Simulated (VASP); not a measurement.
# Se in VASP: further runs

The runs below take Se through single point, relaxation of cell and atoms, with PBE.

Program: VASP 6.6.1. These are calculated values, not measurements. Logs are shortened: lines on timing, memory, paths and dates and some standing lists are left out, and cuts for length are marked.

### 1 The cell of the first run

It takes space group P4/mmm (No. 123, tetragonal). The conventional cell has a = 2.841 Å, b = 2.841 Å, c = 2.811 Å, α = 90.00°, β = 90.00°, γ = 90.00°. Se (site symmetry 4/mmm) has 6 Se at 2.81 to 2.84 Å within 3.7 Å.

The cell was generated, and may not be a known phase.

### 2 Single point, PBE

The input, INCAR:

```
SYSTEM = Se
  PREC = Accurate
  ENCUT = 520
  EDIFF = 1E-6
  ISMEAR = 0
  SIGMA = 0.1
  LREAL = .False.
  LASPH = .True.
  NELM = 100
  ALGO = Normal
  ISIF = 2
  LWAVE = .False.
  LCHARG = .False.
  GGA = PE
  NBANDS = 9
```

The input, KPOINTS:

```
regular mesh
0
Gamma
  18 18 20
  0 0 0
```

The input, POSCAR:

```
Se
1.0
    2.8414708522      0.0000000000      0.0000000000
    0.0000000000      2.8414708522      0.0000000000
    0.0000000000      0.0000000000      2.8106533577
Se
1
Direct
    0.0000000000      0.0000000000      0.5000000000
```

Potentials or basis: VASP PAW PBE potentials, release 64 (Se).

The run is started by

```console
cat potpaw_PBE.64/Se/POTCAR > POTCAR
mpirun -np 1 vasp_std > vasp.out
```

OUTCAR:

```text
SYSTEM = Se
   PREC = Accurate
   ENCUT = 520
   EDIFF = 1E-6
   ISMEAR = 0
   LREAL = .False.
   LASPH = .True.
   NELM = 100
   ISIF = 2
   GGA = PE

 ion  position               nearest neighbor table
   1  0.000  0.000  0.500-

  LATTYP: Found a simple tetragonal cell.
 ALAT       =     2.8414708522
 C/A-ratio  =     0.9891543865

  Lattice vectors:

 A1 = (   2.8414708522,   0.0000000000,   0.0000000000)
 A2 = (   0.0000000000,   2.8414708522,   0.0000000000)
 A3 = (   0.0000000000,   0.0000000000,   2.8106533577)

Analysis of symmetry for initial positions (statically):
=====================================================================
 Subroutine PRICEL returns:
 Original cell was already a primitive cell.

 Routine SETGRP: Setting up the symmetry group for a
 simple tetragonal supercell.

 Subroutine GETGRP returns: Found 16 space group operations
 (whereof 16 operations were pure point group operations)
 out of a pool of 16 trial point group operations.

The static configuration has the point symmetry D_4h.

Analysis of symmetry for dynamics (positions and initial velocities):
=====================================================================
 Subroutine PRICEL returns:
 Original cell was already a primitive cell.

 Routine SETGRP: Setting up the symmetry group for a
 simple tetragonal supercell.

 Subroutine GETGRP returns: Found 16 space group operations
 (whereof 16 operations were pure point group operations)
 out of a pool of 16 trial point group operations.

The dynamic configuration has the point symmetry D_4h.

 Subroutine INISYM returns: Found 16 space group operations
 (whereof 16 operations are pure point group operations),
 and found     1 'primitive' translations

----------------------------------------------------------------------------------------

                                     Primitive cell

  volume of cell :      22.6931

  direct lattice vectors                    reciprocal lattice vectors
     2.841470852  0.000000000  0.000000000     0.351930409  0.000000000  0.000000000
     0.000000000  2.841470852  0.000000000     0.000000000  0.351930409  0.000000000
     0.000000000  0.000000000  2.810653358     0.000000000  0.000000000  0.355789161

  length of vectors
     2.841470852  2.841470852  2.810653358     0.351930409  0.351930409  0.355789161

  position of ions in fractional coordinates (direct lattice)
     0.000000000  0.000000000  0.500000000

  ion indices of the primitive-cell ions
   primitive index   ion index
                 1           1

----------------------------------------------------------------------------------------

 KPOINTS: regular mesh

Automatic generation of k-mesh.
 Grid dimensions read from file:
 generate k-points for:   18   18   20

 Generating k-lattice:

  Cartesian coordinates                     Fractional coordinates (reciprocal lattice)
     0.019551689  0.000000000  0.000000000     0.055555556  0.000000000  0.000000000
     0.000000000  0.019551689  0.000000000     0.000000000  0.055555556  0.000000000
     0.000000000  0.000000000  0.017789458     0.000000000  0.000000000  0.050000000

  Length of vectors
     0.019551689  0.019551689  0.017789458

  Shift w.r.t. Gamma in fractional coordinates (k-lattice)
     0.000000000  0.000000000  0.000000000

 Subroutine IBZKPT returns following result:
 ===========================================

 Found    605 irreducible k-points:

 Following reciprocal coordinates:
            Coordinates               Weight
  0.000000  0.000000  0.000000      1.000000
  0.055556  0.000000  0.000000      4.000000
  0.111111  0.000000  0.000000      4.000000
  0.166667  0.000000  0.000000      4.000000
  0.222222  0.000000  0.000000      4.000000
  0.277778  0.000000  0.000000      4.000000
[... 16 lines left out ...]
  0.277778  0.111111  0.000000      8.000000
  0.333333  0.111111  0.000000      8.000000
 [... further k-points ...]
   k-points           NKPTS =    605   k-points in BZ     NKDIM =    605   number of bands    NBANDS=      9
   number of dos      NEDOS =    301   number of ions     NIONS =      1
   total plane-waves  NPLWV =  13824
   dimension x,y,z NGX =    24 NGY =   24 NGZ =   24
   dimension x,y,z NGXF=    48 NGYF=   48 NGZF=   48
   ions per type =               1
   NGX,Y,Z   is equivalent  to a cutoff of  14.04, 14.04, 14.20 a.u.
   NGXF,Y,Z  is equivalent  to a cutoff of  28.08, 28.08, 28.39 a.u.
 SYSTEM =  Se
   PREC   = accura    normal or accurate (medium, high low for compatibility)
   ISTART =      0    job   : 0-new  1-cont  2-samecut
   ICHARG =      2    charge: 1-file 2-atom 10-const
   ISPIN  =      1    spin polarized calculation?
   LNONCOLLINEAR =      F non collinear calculations
   LSORBIT =      F    spin-orbit coupling
   LASPH  =      T    aspherical Exc in radial PAW
   ENCUT  =  520.0 eV  38.22 Ry    6.18 a.u.   5.28  5.28  5.23*2*pi/ulx,y,z
   NELM   =    100;   NELMIN=  2; NELMDL= -5     # of ELM steps
   EDIFF  = 0.1E-05   stopping-criterion for ELM
   LREAL  =      F    real-space projection
   EDIFFG = 0.1E-04   stopping-criterion for IOM
   NSW    =      0    number of steps for IOM
   IBRION =     -1    ionic relax: 0-MD 1-quasi-New 2-CG
   NFREE  =      0    steps in history (QN), initial steepest desc. (CG)
   ISIF   =      2    stress and relaxation
   ISYM   =      2    0-nonsym 1-usesym 2-fastsym
   POTIM  = 0.5000    time-step for ionic-motion
   TEBEG  =    0.0;   TEEND  =   0.0 temperature during run
   PSTRESS=    0.0 pullay stress
   NELECT =       6.0000    total number of electrons
   NUPDOWN=      -1.0000    fix difference up-down
   EMIN   =  10.00;   EMAX   =-10.00  energy-range for DOS
   EFERMI =   0.00;   METHOD = LEGACY
   ISMEAR =     0;   SIGMA  =   0.10  broadening in eV -4-tet -1-fermi 0-gaus
   EFERMI_NEDOS =   21; number of points for ismear=-14 and -15
   IALGO  =     38    algorithm
   IMIX   =      4    mixing-type and parameters
     AMIX     =   0.40;   BMIX     =  1.00
     AMIX_MAG =   1.60;   BMIX_MAG =  1.00
  volume/ion in A,a.u.               =      22.69       153.14
  Fermi-wavevector in a.u.,A,eV,Ry     =   1.050737  1.985605 15.021488  1.104048
  Thomas-Fermi vector in A             =   2.185752
   LORBIT       =      0    0 simple, 1 ext, 2 COOP (PROOUT), +10 PAW based schemes
   GGA     = PE    functional components
   LHFCALC =     F    Hartree Fock is set to
   AEXX    =    0.0000 exact exchange contribution
   IVDW    =     0    specifies the selected vdW correction
   LEPSILON=     F    determine dielectric tensor
   LRPA    =     F    only Hartree local field effects (RPA)
 non-spin polarized calculation
 Gauss-broadening in eV      SIGMA  =   0.10
  energy-cutoff  :      520.00
  volume of cell :       22.69
 maximum number of plane-waves:       632
 NGX is ok and might be reduce to    24

 number of electron       5.9999999 magnetization

 Free energy of the ion-electron system (eV)
  ---------------------------------------------------
  ext. energy  EPLUGINS =         0.00000000
  ---------------------------------------------------
  free energy    TOTEN  =        -3.32742299 eV

  energy without entropy =       -3.32439325  energy(sigma->0) =       -3.32590812

 E-fermi :   4.6570     XC(G=0):  -9.8998

 val. band max:        4.6523628507   @ k =   0.3333   0.2222   0.5000
 cond. band min:       4.6593443332   @ k =   0.3333   0.1667   0.2000
 fundamental gap:      0.0069814826
 Fermi energy:         4.6569632197

 k-point     1 :       0.0000    0.0000    0.0000
  band No.  band energies     occupation
      1     -11.3566      2.00000
      2       5.9354      0.00000
      3       5.9354      0.00000
      4       6.2188      0.00000
      5      12.3237      0.00000
      6      12.3608      0.00000
      7      12.6450      0.00000
      8      26.6023      0.00000
      9      26.8731      0.00000

 k-point     2 :       0.0556    0.0000    0.0000
  band No.  band energies     occupation
      1     -11.3137      2.00000
      2       5.4462      0.00000
      3       5.9692      0.00000
      4       6.2524      0.00000
      5      12.3876      0.00000
      6      12.6862      0.00000
      7      12.9338      0.00000
      8      25.6672      0.00000
      9      25.9568      0.00000

 k-point     3 :       0.1111    0.0000    0.0000
  band No.  band energies     occupation
      1     -11.1864      2.00000
      2       4.3234      2.00000
      3       6.0686      0.00000
      4       6.3512      0.00000
      5      12.5267      0.00000
      6      12.8360      0.00000
      7      14.3231      0.00000
      8      24.2283      0.00000
      9      24.5312      0.00000

 k-point     4 :       0.1667    0.0000    0.0000
  band No.  band energies     occupation
      1     -10.9799      2.00000
      2       2.9998      2.00000
      3       6.2269      0.00000
      4       6.5085      0.00000
      5      12.7522      0.00000
      6      13.0806      0.00000
      7      16.0545      0.00000
      8      22.8132      0.00000
      9      23.1249      0.00000
[... 205 lines left out ...]
 k-point    22 :       0.2222    0.1111    0.0000
  band No.  band energies     occupation
      1     -10.5342      2.00000
      2       1.8355      2.00000
      3       4.8803      0.00159
      4       6.8421      0.00000
      5      13.5525      0.00000
      6      14.8523      0.00000
      7      17.5716      0.00000
      8      19.9789      0.00000
      9      21.9645      0.00000

 k-point    23 :       0.2778    0.1111    0.0000
  band No.  band energies     occupation
      1     -10.2060      2.00000
      2       0.6098      2.00000
      3       5.1492      0.00000
      4       7.0731      0.00000
      5      13.9302      0.00000
      6      15.0552      0.00000
      7      17.6560      0.00000
      8      20.4234      0.00000
      9      20.8432      0.00000

 k-point    24 :       0.3333    0.1111    0.0000
  band No.  band energies     occupation
      1      -9.8537      2.00000
      2      -0.4604      2.00000
      3       5.4276      0.00000
      4       7.3072      0.00000
      5      14.3402      0.00000
      6      15.1369      0.00000
      7      17.2169      0.00000
      8      19.9037      0.00000
      9      20.6367      0.00000

 [... further k-points ...]
[... 5 lines left out ...]
  --------------------------------------------------------------------------------------
  -------------------------------------------------------------------------------------
  Total        0.0007504      0.0007504      0.0072884      0.0000000     -0.0000000     -0.0000000
  in kB        0.0529787      0.0529787      0.5145745      0.0000000     -0.0000000     -0.0000000
  external PRESSURE =       0.2068440 kB  Pullay stress =       0.0000000 kB

 VOLUME and BASIS-vectors are now :
 -----------------------------------------------------------------------------
  energy-cutoff  :      520.00
  volume of cell :       22.69
      direct lattice vectors                 reciprocal lattice vectors
     2.841470852  0.000000000  0.000000000     0.351930409  0.000000000  0.000000000
     0.000000000  2.841470852  0.000000000     0.000000000  0.351930409  0.000000000
     0.000000000  0.000000000  2.810653358     0.000000000  0.000000000  0.355789161

 POSITION                                       TOTAL-FORCE (eV/Angst)
 -----------------------------------------------------------------------------------
      0.00000      0.00000      1.40533         0.000000      0.000000      0.000000
 -----------------------------------------------------------------------------------
    total drift:                               -0.000000      0.000000      0.000000

  FREE ENERGIE OF THE ION-ELECTRON SYSTEM (eV)
  ---------------------------------------------------
  free  energy   TOTEN  =        -3.3274229944 eV

  energy  without entropy=       -3.3243932535  energy(sigma->0) =       -3.32590812
```

Run time: 22 s. Hardware: 1 thread of Intel Xeon 6975P-C (Granite Rapids), shared host; peak memory 0.23 GiB.

What came out:

| Item | Value |
| --- | --- |
| Free energy | -3.3274 eV |
| Pressure | 0.0 GPa |
| Band gap on the k mesh | zero (bands 3 and 4 overlap by 6.01 eV) |

Levels at points of the mesh, in eV from the Fermi level:
```csv
k point,band 1,band 2,band 3,band 4,band 5,band 6
"(0.00, 0.00, 0.00)",-16.01,1.28,1.28,1.56,7.67,7.70
"(0.50, 0.00, 0.00)",-14.01,-6.89,2.65,2.93,9.89,11.53
"(0.50, 0.50, 0.00)",-12.03,-5.01,-5.01,2.96,4.16,13.39
"(0.00, 0.00, 0.50)",-13.88,-6.95,2.74,2.74,9.94,11.49
"(0.50, 0.00, 0.50)",-11.89,-5.08,-4.91,2.98,3.99,13.31
"(0.50, 0.50, 0.50)",-9.86,-3.44,-3.25,-3.25,5.82,5.82
```

### 3 Relaxation of cell and atoms, PBE

This run uses another cell than the first one: it holds 4 atoms, not 1.

The input, INCAR:

```
PREC = Accurate ; ENCUT = 600
EDIFF = 1E-7 ; ISMEAR = 0
SIGMA = 0.2 ; LREAL = F
LASPH = T ; NELM = 60
ALGO = Normal ; ISIF = 3
LWAVE = F ; LCHARG = F
GGA = PE ; IBRION = 2
NSW = 80 ; EDIFFG = -0.025
```

The input, KPOINTS:

```
regular mesh
0
Gamma
  8 4 4
```

The input, POSCAR:

```
Se
1.0
    0.0202596039      2.7846233086      0.0603876642
   -0.0082200396      0.1194654459      5.6849883175
    5.5727788012      0.0405192078     -0.0083101685
Se
4
Direct
   -0.0157111704      0.2488925688     -0.0042546275
    0.0190360495      0.7521943334      0.0060330074
    0.9969362079      0.2460596105      0.4926835541
    0.9997389131      0.7528534873      0.5055380660
```

Potentials or basis: VASP PAW PBE potentials, release 64 (Se).

The run is started by

```console
cat potpaw_PBE.64/Se/POTCAR > POTCAR
mpirun -np 1 vasp_std > vasp.out
```

It took 6.4 min on 1 thread of Intel Xeon 6975P-C (Granite Rapids), shared host; peak memory 0.28 GiB.

Results (log left out):

```
Free energy                           : -13.3755 eV
Relaxed volume                        : 22.95 Å³/atom
Relaxed cell                          : a = 2.729 Å, b = 5.900 Å, c = 5.702 Å, α = 89.97°, β = 90.15°, γ = 90.33°
Space group after relaxing (to 0.1 Å) : P4/mmm (No. 123)
Energy gained by relaxing             : 16.5 meV/atom
Ionic steps                           : 18
Pressure after relaxing               : 0.0 GPa
Largest force after relaxing          : 0.023 eV/Å
```

Forces in eV/Å, atoms in the order of the input:
```
Se  -0.005 -0.017 -0.013
Se   0.003  0.018  0.013
Se  -0.001  0.014 -0.005
Se   0.003 -0.015  0.005
```

Stress tensor (GPa, compression positive):
```
-0.09  0.04 -0.01
 0.04 -0.07  0.09
-0.01  0.09  0.10
```

Step by step:
```
step  energy change (eV)  largest force (eV/Å)  pressure (GPa)  volume (Å³)
   1              0.0000                0.1939            2.59        88.18
   2             -0.0238                0.1376           -1.17        92.81
   3             -0.0280                0.1435           -0.19        91.47
   4             -0.0335                0.1254           -0.15        91.46
   5             -0.0467                0.0737            0.00        91.41
   6             -0.0395                0.2235            0.68        91.24
   7             -0.0507                0.1038            0.21        91.35
   8             -0.0536                0.0727           -0.28        92.11
   9             -0.0538                0.0662           -0.43        92.36
  10             -0.0561                0.0576           -0.40        92.37
  11             -0.0600                0.0702           -0.29        92.39
  12             -0.0601                0.0591           -0.33        92.39
  13             -0.0602                0.0637           -0.31        92.39
  14             -0.0624                0.0568           -0.12        92.09
  15             -0.0643                0.0447            0.26        91.56
  16             -0.0656                0.0346            0.07        91.73
  17             -0.0658                0.0294           -0.03        91.82
  18             -0.0660                0.0228           -0.02        91.81
```

Final structure:
```cif
data_structure
_symmetry_space_group_name_H-M 'P 1'
_symmetry_Int_Tables_number 1
_cell_length_a 2.7291
_cell_length_b 5.8998
_cell_length_c 5.7023
_cell_angle_alpha 89.974
_cell_angle_beta 90.154
_cell_angle_gamma 90.327
_cell_volume 91.81
loop_
_atom_site_label
_atom_site_type_symbol
_atom_site_fract_x
_atom_site_fract_y
_atom_site_fract_z
_atom_site_occupancy
Se1 Se 0.00167 0.25044 0.00038 1
Se2 Se 0.99801 0.74948 0.99969 1
Se3 Se 0.99891 0.25034 0.50026 1
Se4 Se 0.00141 0.74974 0.49967 1
```

Levels at points of the mesh, in eV from the Fermi level:
| k point | band 10 | band 11 | band 12 | band 13 | band 14 | band 15 |
| --- | --- | --- | --- | --- | --- | --- |
| (0.00, 0.00, 0.00) | 1.23 | 1.83 | 2.33 | 2.42 | 2.98 | 3.48 |
| (0.50, 0.00, 0.00) | -3.98 | -3.20 | -2.63 | 2.22 | 2.97 | 3.07 |
| (0.00, 0.50, 0.00) | -2.00 | 1.72 | 1.73 | 2.90 | 2.91 | 4.16 |
| (0.50, 0.50, 0.00) | -3.95 | -1.60 | -1.57 | -0.01 | 0.02 | 3.41 |
| (0.00, 0.00, 0.50) | -2.12 | 1.05 | 1.06 | 3.01 | 3.01 | 4.02 |
| (0.50, 0.00, 0.50) | -3.59 | -1.39 | -1.39 | -0.10 | -0.10 | 2.78 |
| (0.00, 0.50, 0.50) | -2.96 | -2.95 | -2.94 | 3.47 | 3.47 | 3.48 |
| (0.50, 0.50, 0.50) | -0.98 | -0.95 | -0.95 | -0.76 | -0.76 | -0.74 |

Caveat: the highest band isn't always empty, so the run may have too few bands.

The «fundamental gap» in VASP's log is the distance between the sampled levels on either side of the Fermi energy, which even a metal has on a finite mesh.

A second look at the settings:

There is a warning in the output of one of the VASP runs behind these results (Se, PBE, 8×4×4 mesh):

```
Your highest band is occupied at some k-points! Unless you are
performing a calculation for an insulator or semiconductor, without
unoccupied bands, you have included TOO FEW BANDS!! Please increase
the parameter NBANDS in file INCAR to ensure that the highest band
is unoccupied at all k-points. It is always recommended to include
a few unoccupied bands to accelerate the convergence of
molecular-dynamics runs (even for insulators or semiconductors),
since the presence of unoccupied bands improves wavefunction
prediction and helps to suppress 'band-crossings'.
```

With 16 bands the highest one wasn't always empty. A run without an empty band can't tell whether further states should be occupied, and if they should, its results are off.

So the calculation was run again with this line in the INCAR, all else as before:

```
NBANDS = 23
```

The warning no longer appears.

|  | first run | second run |
| --- | --- | --- |
| energy per atom, σ → 0 (eV) | -3.3408 | -3.3408 |
| relaxed volume per atom (Å³) | 22.95 | 22.95 |
| relaxed length of the first cell vector (Å) | 2.729 | 2.729 |
| relaxed length of the second cell vector (Å) | 5.900 | 5.900 |
| relaxed length of the third cell vector (Å) | 5.702 | 5.702 |

Here the values hardly move, which could only be known by checking.

Both runs used VASP 6.6.1, the later one in a build with local bug fixes. The second took 11 min on one core of an Intel Xeon 6975P-C, on a shared host.
